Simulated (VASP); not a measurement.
# WS2 (R3m) in VASP: notebook, part 2 of 3

VASP 6.6.1.

### 3 G0W0 quasiparticle levels, PBE

File POSCAR:

```
WS2
1.0
    1.5790000000      0.9116360751      6.1633333333
   -1.5790000000      0.9116360751      6.1633333333
    0.0000000000     -1.8232721501      6.1633333333
W S
1 2
Direct
    0.0000000000      0.0000000000      0.0000000000
    0.5810000000      0.5810000000      0.5810000000
    0.7503000000      0.7503000000      0.7503000000
```

File INCAR.step1:

```
SYSTEM = WS2
ALGO = Normal
EDIFF = 1E-8
ENCUT = 500
GGA = PE
ISMEAR = 0
LASPH = .TRUE.
LCHARG = .FALSE.
LREAL = .FALSE.
LWAVE = .TRUE.
NELM = 100
PREC = Accurate
SIGMA = 0.01
```

File INCAR.step2:

```
SYSTEM = WS2
ALGO = Exact
EDIFF = 1E-8
ENCUT = 500
GGA = PE
ISMEAR = 0
ISTART = 1
LASPH = .TRUE.
LCHARG = .FALSE.
LOPTICS = .TRUE.
LREAL = .FALSE.
LWAVE = .TRUE.
NBANDS = 342
NELM = 1
PREC = Accurate
SIGMA = 0.01
```

File INCAR.step3:

```
SYSTEM = WS2
ALGO = EVGW0
EDIFF = 1E-8
ENCUT = 500
ENCUTGW = 150
GGA = PE
ISMEAR = 0
ISTART = 1
LASPH = .TRUE.
LCHARG = .FALSE.
LREAL = .FALSE.
LWAVE = .FALSE.
NBANDS = 342
NBANDSGW = 21
NELMGW = 1
NOMEGA = 64
PREC = Accurate
PRECFOCK = Fast
SIGMA = 0.01
```

File KPOINTS:

```
k-points
0
G
  4 4 4
  0 0 0
```

Potentials or basis: VASP PAW PBE potentials, release 64 (W_sv_GW, S_GW).

Started as:

```
> cat potpaw_PBE.64/W_sv_GW/POTCAR potpaw_PBE.64/S_GW/POTCAR > POTCAR
> cp INCAR.step1 INCAR
> mpirun -np 1 vasp_std > vasp.out
> cp INCAR.step2 INCAR
> mpirun -np 1 vasp_std > vasp.out
> cp INCAR.step3 INCAR
> mpirun -np 1 vasp_std > vasp.out
```

OUTCAR:

```text
SYSTEM = WS2
   EDIFF = 1E-8
   ENCUT = 500
   ENCUTGW = 150
   GGA = PE
   ISMEAR = 0
   ISTART = 1
   LASPH = .TRUE.
   LREAL = .FALSE.
   NELMGW = 1
   PREC = Accurate
   PRECFOCK = Fast

 ion  position               nearest neighbor table
   1  0.000  0.000  0.000-   3 2.39   3 2.39   3 2.39   2 2.42   2 2.42   2 2.42
   2  0.581  0.581  0.581-   1 2.42   1 2.42   1 2.42
   3  0.750  0.750  0.750-   1 2.39   1 2.39   1 2.39

  LATTYP: Found a trigonal (rhomboedric) cell.
 ALAT       =     6.4273633094
 COS(alpha) =     0.8792940837

  Lattice vectors:

 A1 = (   1.5790000000,   0.9116360751,   6.1633333333)
 A2 = (  -1.5790000000,   0.9116360751,   6.1633333333)
 A3 = (   0.0000000000,  -1.8232721501,   6.1633333333)

Analysis of symmetry for initial positions (statically):
=====================================================================
 Subroutine PRICEL returns:
 Original cell was already a primitive cell.

 Routine SETGRP: Setting up the symmetry group for a
[... 126 lines left out ...]
   EFERMI_NEDOS =   21; number of points for ismear=-14 and -15
   IALGO  =     38    algorithm
   IMIX   =      4    mixing-type and parameters
     AMIX     =   0.40;   BMIX     =  1.00
     AMIX_MAG =   1.60;   BMIX_MAG =  1.00
  volume/ion in A,a.u.               =      17.74       119.74
  Fermi-wavevector in a.u.,A,eV,Ry     =   1.289266  2.436359 22.615687  1.662206
  Thomas-Fermi vector in A             =   2.421169
   LORBIT       =      0    0 simple, 1 ext, 2 COOP (PROOUT), +10 PAW based schemes
   GGA     = PE    functional components
   LHFCALC =     T    Hartree Fock is set to
   PRECFOCK=fast      Normal, Fast or Accurate (Low or Medium for compatibility)
   ENCUT4O =  -1.0   cutoff for four orbital integrals eV
   NKREDX  =     1    reduce k-point grid by
   NKREDY  =     1    reduce k-point grid by
   NKREDZ  =     1    reduce k-point grid by
   AEXX    =    1.0000 exact exchange contribution
   HFSCREEN=    0.0000 screening length (either q_TF or 0.3 A-1)
   HFSCREENC=   0.0000 screening length for correlation (either q_TF or 0.3 A-1)
   ENCUTFOCK=  -1.0 apply spherical cutoff to Coloumb kernel
   IVDW    =     0    specifies the selected vdW correction
   LEPSILON=     F    determine dielectric tensor
   LRPA    =     F    only Hartree local field effects (RPA)
   LRPAFORCE           =     F    calculate RPA forces
   ENCUTGW             = 150.0    cutoff for response function in eV
   ENCUTGWSOFT         = 120.0    soft cutoff for Coulomb kernel in GW response function in eV
   ENCUTLF             =  -1.0    cutoff for local field effects
   NELMGW              =     1    number of iterations in solving QP/BSE equation
   NELMHF              =     1    number of iterations in the inner HF iteration
   NKREDLFX            =     1    NKREDLFY  =   1   NKREDLFZ  =   1
 non-spin polarized calculation
 Gauss-broadening in eV      SIGMA  =   0.01
  energy-cutoff  :      500.00
  volume of cell :       53.23
 maximum number of plane-waves:      1368
 NGX is ok and might be reduce to    48
  NGX = 28; NGY = 28; NGZ = 28
   NGX = 23   NGY = 23   NGZ = 23
 maximum number of plane-waves:       228
 NGX is ok and might be reduce to    28

 QP shifts <psi_nk| G(iteration)W_0 |psi_nk>: iteration 1
 for sc-GW calculations column KS-energies equals QP-energies in previous step
 and V_xc(KS)=  KS-energies - (<T + V_ion + V_H > + <T+V_H+V_ion>^1  + <V_x>^1)

 k-point   1 :       0.0000    0.0000    0.0000
  band No.  KS-energies  QP-energies   sigma(KS)   V_xc(KS)     V^pw_x(r,r')   Z            occupation Imag(sigma)

      1     -66.7628     -67.3991     -23.7520     -22.6456     -38.6943       0.5751       2.0000       2.3709
      2     -31.0239     -32.1608     -23.0768     -21.3805     -31.9012       0.6702       2.0000       1.4128
      3     -30.8488     -31.9215     -23.1567     -21.5464     -31.7935       0.6661       2.0000       1.1213
      4     -30.8488     -31.9215     -23.1567     -21.5464     -31.7935       0.6661       2.0000       1.1213
      5      -7.8057      -8.4833     -14.3734     -13.4114     -21.7843       0.7044       2.0000       1.8133
      6      -5.8158      -6.5257     -14.9711     -13.9708     -21.6463       0.7097       2.0000       1.4322
[... 313 lines left out ...]
     20      17.5558      18.0052     -11.4429     -12.0095      -5.7270       0.7932       0.0000      -0.5263
     21      17.5558      18.0052     -11.4429     -12.0095      -5.7270       0.7932       0.0000      -0.5263
```

OUTCAR.step1:

```text
SYSTEM = WS2
   EDIFF = 1E-8
   ENCUT = 500
   GGA = PE
   ISMEAR = 0
   LASPH = .TRUE.
   LREAL = .FALSE.
   NELM = 100
[... 471 lines left out ...]
      0.00000      0.00000      0.00000         0.000000     -0.000000     -0.602291
      0.00000      0.00000     10.74269         0.000000      0.000000      0.150371
      0.00000      0.00000     13.87305         0.000000      0.000000      0.451920
 -----------------------------------------------------------------------------------
    total drift:                                0.000000     -0.000000      0.000198

  FREE ENERGIE OF THE ION-ELECTRON SYSTEM (eV)
  ---------------------------------------------------
  free  energy   TOTEN  =       -25.7040007261 eV

  energy  without entropy=      -25.7040007261  energy(sigma->0) =      -25.70400073
```

OUTCAR.step2:

```text
SYSTEM = WS2
   EDIFF = 1E-8
   ENCUT = 500
   GGA = PE
[... 913 lines left out ...]
  --------------------------------------------------------------------------------------------------------------
     0.00000    12.18229    12.18229     9.12035     0.00000     0.00000     0.00000
     3.08877    15.32228    15.32228    13.16562     0.00000     0.00000     0.00000
     6.17754     0.67067     0.67067    -2.57852     0.00000    -0.00000     0.00000
     9.26631     0.32968     0.32968    -3.46996     0.00000    -0.00000    -0.00000
    12.35508    -1.73180    -1.73180    -3.71134     0.00000    -0.00000     0.00000
    15.44386    -0.98334    -0.98334    -1.75694    -0.00000    -0.00000    -0.00000
[... 92 lines left out ...]
   302.69957     0.99270     0.99270     0.99255     0.00000    -0.00000    -0.00000
   305.78834     0.99285     0.99285     0.99270     0.00000    -0.00000    -0.00000
```

Wall time 82 min (1 thread of Intel Xeon Platinum 8488C (Sapphire Rapids), shared host); peak memory 0.89 GiB.

Results:

| Quantity | Value |
| --- | --- |
| Band gap on the k mesh, mean-field level | 1.36 eV, indirect (least direct gap 2.29 eV) |
| Quasiparticle gap | 1.92 eV |
| Least direct quasiparticle gap | 2.98 eV |

Mean-field levels at points of the mesh, in eV from the valence-band top:
```tsv
k point	band 11	band 12	band 13	band 14	band 15	band 16
(0.00, 0.00, 0.00)	-2.30	-1.59	-1.20	2.18	2.18	2.52
(0.50, 0.00, 0.00)	-2.59	-1.84	-1.73	2.31	2.61	3.61
(0.50, 0.50, 0.00)	-3.19	-2.04	-1.55	2.26	2.72	3.22
(0.50, 0.50, 0.50)	-2.27	-2.27	0.00	2.29	2.29	2.36
```

Caveat: the k mesh is coarse (spacing up to 0.58 Å⁻¹), so the values aren't converged; screening cutoff and mesh are small and nothing is extrapolated, so the quasiparticle values aren't converged; spin-orbit coupling is left out, which moves the levels of the heavy elements.

### 4 G0W0 quasiparticle levels, PBE

POSCAR is that of step 3.

File INCAR.step1:

```
PREC = Accurate ; ENCUT = 450
EDIFF = 1E-8 ; ISMEAR = 0
SIGMA = 0.01 ; LREAL = F
LASPH = T ; NELM = 60
ALGO = Normal ; LWAVE = T
LCHARG = F ; GGA = PE
```

File INCAR.step2:

```
PREC = Accurate ; ENCUT = 450
EDIFF = 1E-8 ; ISMEAR = 0
SIGMA = 0.01 ; LREAL = F
LASPH = T ; NELM = 1
ALGO = Exact ; LWAVE = T
LCHARG = F ; GGA = PE
NBANDS = 28 ; LOPTICS = T
ISTART = 1
```

File INCAR.step3:

```
PREC = Accurate ; ENCUT = 450
EDIFF = 1E-8 ; ISMEAR = 0
SIGMA = 0.01 ; LREAL = F
LASPH = T ; ALGO = EVGW0
LWAVE = F ; LCHARG = F
GGA = PE ; NELMGW = 1
NBANDS = 28 ; ENCUTGW = 50
NOMEGA = 48 ; PRECFOCK = Fast
ISTART = 1 ; NBANDSGW = 21
```

File KPOINTS:

```
regular mesh
0
Gamma
  3 3 3
```

Potentials or basis: VASP PAW PBE potentials, release 64 (W_sv_GW, S_GW).

Started as:

```
> cat potpaw_PBE.64/W_sv_GW/POTCAR potpaw_PBE.64/S_GW/POTCAR > POTCAR
> cp INCAR.step1 INCAR
> mpirun -np 1 vasp_std > vasp.out
> cp INCAR.step2 INCAR
> mpirun -np 1 vasp_std > vasp.out
> cp INCAR.step3 INCAR
> mpirun -np 1 vasp_std > vasp.out
```

OUTCAR:

```text
PREC = Accurate
   ENCUT = 450
   EDIFF = 1E-8
   ISMEAR = 0
   LREAL = F
   LASPH = T
   GGA = PE
   NELMGW = 1
   ENCUTGW = 50
   PRECFOCK = Fast
   ISTART = 1

 Found      6 irreducible k-points:

 Following reciprocal coordinates:
            Coordinates               Weight
  0.000000  0.000000  0.000000      1.000000
  0.333333  0.000000  0.000000      6.000000
  0.333333  0.333333  0.000000      6.000000
 -0.333333  0.333333  0.000000      6.000000
  0.333333  0.333333  0.333333      2.000000
 -0.333333  0.333333  0.333333      6.000000
   k-points           NKPTS =      6   k-points in BZ     NKDIM =     27   number of bands    NBANDS=     28
   number of dos      NEDOS =    301   number of ions     NIONS =      3
   total plane-waves  NPLWV = 110592
   dimension x,y,z NGX =    48 NGY =   48 NGZ =   48
   dimension x,y,z NGXF=    96 NGYF=   96 NGZF=   96
   ions per type =               1   2
   NGX,Y,Z   is equivalent  to a cutoff of  12.42, 12.42, 12.42 a.u.
   NGXF,Y,Z  is equivalent  to a cutoff of  24.83, 24.83, 24.83 a.u.
 SYSTEM =  unknown system
   PREC   = accura    normal or accurate (medium, high low for compatibility)
   ISTART =      1    job   : 0-new  1-cont  2-samecut
[... 26 lines left out ...]
     AMIX     =   0.40;   BMIX     =  1.00
     AMIX_MAG =   1.60;   BMIX_MAG =  1.00
  volume/ion in A,a.u.               =      17.74       119.74
  Fermi-wavevector in a.u.,A,eV,Ry     =   1.289266  2.436359 22.615687  1.662206
  Thomas-Fermi vector in A             =   2.421169
   LORBIT       =      0    0 simple, 1 ext, 2 COOP (PROOUT), +10 PAW based schemes
   GGA     = PE    functional components
   LHFCALC =     T    Hartree Fock is set to
   PRECFOCK=fast      Normal, Fast or Accurate (Low or Medium for compatibility)
   ENCUT4O =  -1.0   cutoff for four orbital integrals eV
   NKREDX  =     1    reduce k-point grid by
   NKREDY  =     1    reduce k-point grid by
   NKREDZ  =     1    reduce k-point grid by
   AEXX    =    1.0000 exact exchange contribution
   HFSCREEN=    0.0000 screening length (either q_TF or 0.3 A-1)
   HFSCREENC=   0.0000 screening length for correlation (either q_TF or 0.3 A-1)
   ENCUTFOCK=  -1.0 apply spherical cutoff to Coloumb kernel
   IVDW    =     0    specifies the selected vdW correction
   LEPSILON=     F    determine dielectric tensor
   LRPA    =     F    only Hartree local field effects (RPA)
   LRPAFORCE           =     F    calculate RPA forces
   ENCUTGW             =  50.0    cutoff for response function in eV
   ENCUTGWSOFT         =  40.0    soft cutoff for Coulomb kernel in GW response function in eV
   ENCUTLF             =  -1.0    cutoff for local field effects
   NELMGW              =     1    number of iterations in solving QP/BSE equation
   NELMHF              =     1    number of iterations in the inner HF iteration
   NKREDLFX            =     1    NKREDLFY  =   1   NKREDLFZ  =   1
 non-spin polarized calculation
 Gauss-broadening in eV      SIGMA  =   0.01
  energy-cutoff  :      450.00
  volume of cell :       53.23
 maximum number of plane-waves:      1179
 NGX is ok and might be reduce to    48
  NGX = 24; NGY = 24; NGZ = 24
   NGX = 23   NGY = 23   NGZ = 23
 maximum number of plane-waves:        45
 NGX is ok and might be reduce to    18

 QP shifts <psi_nk| G(iteration)W_0 |psi_nk>: iteration 1
 for sc-GW calculations column KS-energies equals QP-energies in previous step
 and V_xc(KS)=  KS-energies - (<T + V_ion + V_H > + <T+V_H+V_ion>^1  + <V_x>^1)

 k-point   1 :       0.0000    0.0000    0.0000
  band No.  KS-energies  QP-energies   sigma(KS)   V_xc(KS)     V^pw_x(r,r')   Z            occupation Imag(sigma)

      1     -66.6579     -69.8055     -28.0376     -22.6443     -38.6951       0.5836       2.0000       1.9547
      2     -30.9954     -32.6907     -23.8824     -21.3674     -31.8479       0.6741       2.0000       1.3813
      3     -30.7427     -32.2960     -23.8682     -21.5561     -31.8514       0.6718       2.0000       1.1882
      4     -30.7427     -32.2960     -23.8682     -21.5561     -31.8514       0.6718       2.0000       1.1882
      5      -7.8032      -8.1244     -13.8487     -13.4068     -21.7841       0.7269       2.0000       2.3029
      6      -5.8248      -6.0937     -14.3349     -13.9667     -21.6483       0.7301       2.0000       1.7768
[... 138 lines left out ...]
     20      16.7319      18.7575     -10.1863     -12.6499      -6.3916       0.8222       0.0000      -0.6155
     21      17.6433      19.5413      -9.5254     -11.8230      -5.7249       0.8261       0.0000      -0.6574
```

OUTCAR.step2:

```text
PREC = Accurate
   ENCUT = 450
   EDIFF = 1E-8
   ISMEAR = 0
   LREAL = F
[... 613 lines left out ...]
     0.00000    20.97440    20.97440     8.81711     0.00000     0.00000    -0.00000
     1.08972    26.73769    26.73769     9.10818     0.00000     0.00000    -0.00000
     2.17945    -9.49449    -9.49449    10.28972     0.00000     0.00000    -0.00000
     3.26917    13.12765    13.12765     9.59030     0.00000     0.00000    -0.00000
     4.35890    -6.16423    -6.16423    13.33869    -0.00000     0.00000     0.00000
     5.44862     4.46184     4.46184    17.72658     0.00000     0.00000     0.00000
[... 92 lines left out ...]
   106.79303     0.94989     0.94989     0.95073    -0.00000    -0.00000    -0.00000
   107.88275     0.95094     0.95094     0.95177    -0.00000    -0.00000    -0.00000
```

Wall time 93 s (1 thread of AMD EPYC 9R45 (Zen 5), shared host); peak memory 0.37 GiB.

These settings aren't checked as converged: the numbers below hold their error.

What came out:

| Item | Value |
| --- | --- |
| Band gap on the k mesh, mean-field level | 1.41 eV, indirect (least direct gap 1.88 eV) |
| Quasiparticle gap | 2.25 eV |
| Least direct quasiparticle gap | 2.81 eV |

Caveat: the k mesh is coarse (spacing up to 0.77 Å⁻¹), so the values aren't converged; screening cutoff and mesh are small and nothing is extrapolated, so the quasiparticle values aren't converged; spin-orbit coupling is left out, which moves the levels of the heavy elements; an odd mesh through Γ misses points on the zone boundary, where band edges often lie.

(Part 2 of 3 ends here.)

Checking the settings:

The output of one of the VASP runs behind these results (WS2, GW on PBE, 4×4×4 mesh) holds a warning:

```
Automatic setting of frequency mesh for GW failed. Frequency mesh
properly not suitable for determining QP energies. Consider
increasing number of kpoints.
```

The frequency grid, with NOMEGA = 64 and OMEGAMAX left to VASP, is too coarse for a Kohn–Sham gap of 1.36 eV. By default VASP stretches the grid to reach the deepest valence level, and W_sv_GW holds deep semicore states, so few points are left for the transitions near the gap. The warning speaks of k-points, but it appears when OMEGAMAX/NOMEGA is more than about half the Kohn–Sham gap, and a denser frequency grid ends it on the same k mesh.

The run was repeated with these lines in the INCAR, all else as before:

```
NOMEGA = 96
OMEGAMAX = 30
```

The warning no longer appears. A third run, with NOMEGA = 192, tests whether that is enough.

|  | first run | second run | third run |
| --- | --- | --- | --- |
| quasiparticle gap (eV) | 1.92 | 1.84 | 1.83 |
| least direct quasiparticle gap (eV) | 2.98 | 2.89 | 2.88 |

The coarse grid made the gap 0.08 eV wider than the second run's. Refining further moves it by only 0.01 eV, so about 1.83 eV is the value to keep from these settings. The k mesh, the bands and the response cutoff are unchanged, so this says nothing about their convergence.

All runs used VASP 6.6.1, the later ones in a build with local bug fixes that don't change this comparison. The second took 50 min on one core of an Intel Xeon 6975P-C, on a shared host.
